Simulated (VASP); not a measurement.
HfTiS3:

```
Hf Ti S
1.0
     4.51703    0.00000    0.00000
     0.00000    4.51703    0.00000
     0.00000    0.00000    4.51703
Hf Ti S
1 1 3
Direct
  0.00000 0.00000 0.00000
  0.50000 0.50000 0.50000
  0.00000 0.50000 0.50000
  0.50000 0.00000 0.50000
  0.50000 0.50000 0.00000
```

```yaml
Program: VASP 6.6.1
Task: relaxation of cell and atoms
Functional: PBE
Potentials_or_basis: VASP PAW PBE potentials, release 64 (Hf_pv, Ti_sv, S)
Cutoff: 600 eV
k_mesh: 4 × 4 × 4
Occupations: gaussian, width 0.1 eV
Spin: collinear spin
Starting_moments: "[0.21, 0.0, 0.0, 0.0, 0.0] μB"
```

At the start: pressure 5.7 GPa; volume 18.43 Å³/atom.

Task: Where does the relaxation end?

Result: Over 4 steps the energy falls by 17.6 meV/atom and the volume is 19.51 Å³/atom (+5.8 %); space group Pm-3m (No. 221, to 0.1 Å) before and after; moment 0.00 μB per cell.

Step by step:
```csv
step,energy change (eV),largest force (eV/Å),pressure (GPa),volume (Å³)
1,0.0000,0.0000,5.73,92.16
2,0.0145,0.0000,-3.19,101.23
3,-0.0807,0.0000,1.64,95.77
4,-0.0881,0.0000,-0.20,97.53
```

Final structure:
```yaml
crystal:
  lattice:
    - [4.60311, 0.00000, 0.00000]
    - [0.00000, 4.60311, 0.00000]
    - [0.00000, 0.00000, 4.60311]
  atoms:
    - { symbol: Hf, position: [0.00000, 0.00000, 0.00000] }
    - { symbol: Ti, position: [0.50000, 0.50000, 0.50000] }
    - { symbol: S, position: [0.00000, 0.50000, 0.50000] }
    - { symbol: S, position: [0.50000, 0.00000, 0.50000] }
    - { symbol: S, position: [0.50000, 0.50000, 0.00000] }
```

Caveat: the highest band isn't always empty, so the run may have too few bands.

Timing: the PBE cell relaxation behind this (5 atoms in its input) took 4.2 min of wall time on one MPI rank of AMD EPYC 9R45 (Zen 5). The command was `mpirun -np 1 vasp_std > vasp.out`. The host was shared, so the time is rough.

A second look at the settings:

There is a warning in the output of the VASP run above:

```
Your highest band is occupied at some k-points! Unless you are
performing a calculation for an insulator or semiconductor, without
unoccupied bands, you have included TOO FEW BANDS!! Please increase
the parameter NBANDS in file INCAR to ensure that the highest band
is unoccupied at all k-points. It is always recommended to include
a few unoccupied bands to accelerate the convergence of
molecular-dynamics runs (even for insulators or semiconductors),
since the presence of unoccupied bands improves wavefunction
prediction and helps to suppress 'band-crossings'.
```

With 24 bands the highest one wasn't always empty. A run without an empty band can't tell whether further states should be occupied, and if they should, its results are off.

So the calculation was run again with this line in the INCAR, all else as before:

```
NBANDS = 34
```

The warning no longer appears.

|  | first run | second run |
| --- | --- | --- |
| energy per atom, σ → 0 (eV) | -6.4621 | -6.4660 |
| relaxed volume per atom (Å³) | 19.51 | 19.45 |
| relaxed length of the first cell vector (Å) | 4.603 | 4.599 |

With the change the energy per atom falls by 0.0039 eV. As far as this setting goes, the second run's values are the better ones. The other settings and the input cell are as before, and weren't tested.

Both runs used VASP 6.6.1, the later one in a build with local bug fixes that don't change this comparison. The second took 148 s on one core of an Intel Xeon 6975P-C, on a shared host.
